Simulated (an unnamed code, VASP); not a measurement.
**One calculation of Te, two programs**

```
CELL_PARAMETERS angstrom
6.13307 0.00000 0.00000
0.00000 6.13307 0.00000
0.00000 0.00000 6.13307
ATOMIC_POSITIONS crystal
Te 0.00000 0.00000 0.00000
Te 0.50000 0.50000 0.50000
Te 0.25000 0.00000 0.50000
Te 0.75000 0.00000 0.50000
Te 0.50000 0.25000 0.00000
Te 0.50000 0.75000 0.00000
Te 0.00000 0.50000 0.25000
Te 0.00000 0.50000 0.75000
```

Alike in both runs: task relaxation of cell and atoms; functional RPBE; k mesh 4 × 4 × 4; occupations fermi-dirac, width 0.1 eV; no spin polarisation.

|  | VASP | unnamed code |
| --- | --- | --- |
| version | VASP 6.6.1 | unnamed code |
| potentials or method | VASP PAW PBE potentials, release 64 (Te), cutoff 600 eV | plane waves (420 eV) with PAW, scalar-relativistic |
| valence electrons in the cell | 48 | 128 |

```tsv
	VASP	unnamed code	unnamed code less VASP
relaxed volume (Å³/atom)	29.98	30.02	+0.040
relaxed cell length with the largest relative difference (Å)	6.213	6.216	+0.0028
```

VASP's potentials were made for PBE, not for RPBE. VASP's potentials hold 48 valence electrons a cell and the unnamed code's 128, so a difference there can come from the potentials and not from the codes.

Spin-orbit coupling is off throughout. Noted on VASP's run: too few bands were computed for a metal, which may touch its energy and stress.

Run times:

- unnamed code: 13 s of wall time on 4 threads of an Arm Neoverse V1, started by `dft run input.yaml --threads 4 --pin off --max-ram 8192MiB --backend cpu --events-out ev --progress --plain --runs-dir out`.

Each time is that of a single run on a shared host, so it is rough. The unnamed code's time covers its whole relaxation, of 5 steps. The unnamed code was a development build. These times show the scale of the cost.

A second look at the settings:

The output of the VASP run above holds a warning:

```
Your highest band is occupied at some k-points! Unless you are
performing a calculation for an insulator or semiconductor, without
unoccupied bands, you have included TOO FEW BANDS!! Please increase
the parameter NBANDS in file INCAR to ensure that the highest band
is unoccupied at all k-points. It is always recommended to include
a few unoccupied bands to accelerate the convergence of
molecular-dynamics runs (even for insulators or semiconductors),
since the presence of unoccupied bands improves wavefunction
prediction and helps to suppress 'band-crossings'.
```

With 29 bands the highest one wasn't always empty. A run without an empty band can't tell whether further states should be occupied, and if they should, its results are off.

The run was repeated with this line in the INCAR, and nothing else changed:

```
NBANDS = 41
```

The warning no longer appears.

|  | first run | second run |
| --- | --- | --- |
| energy per atom, σ → 0 (eV) | -2.2706 | -2.2742 |
| relaxed volume per atom (Å³) | 29.98 | 29.94 |
| relaxed length of the first cell vector (Å) | 6.213 | 6.210 |

With the change the energy per atom falls by 0.0036 eV. As far as this setting goes, the second run's values are the better ones. The other settings and the input cell are as before, and weren't tested.

Both runs used VASP 6.6.1, the later one in a build with local bug fixes that don't change this comparison.
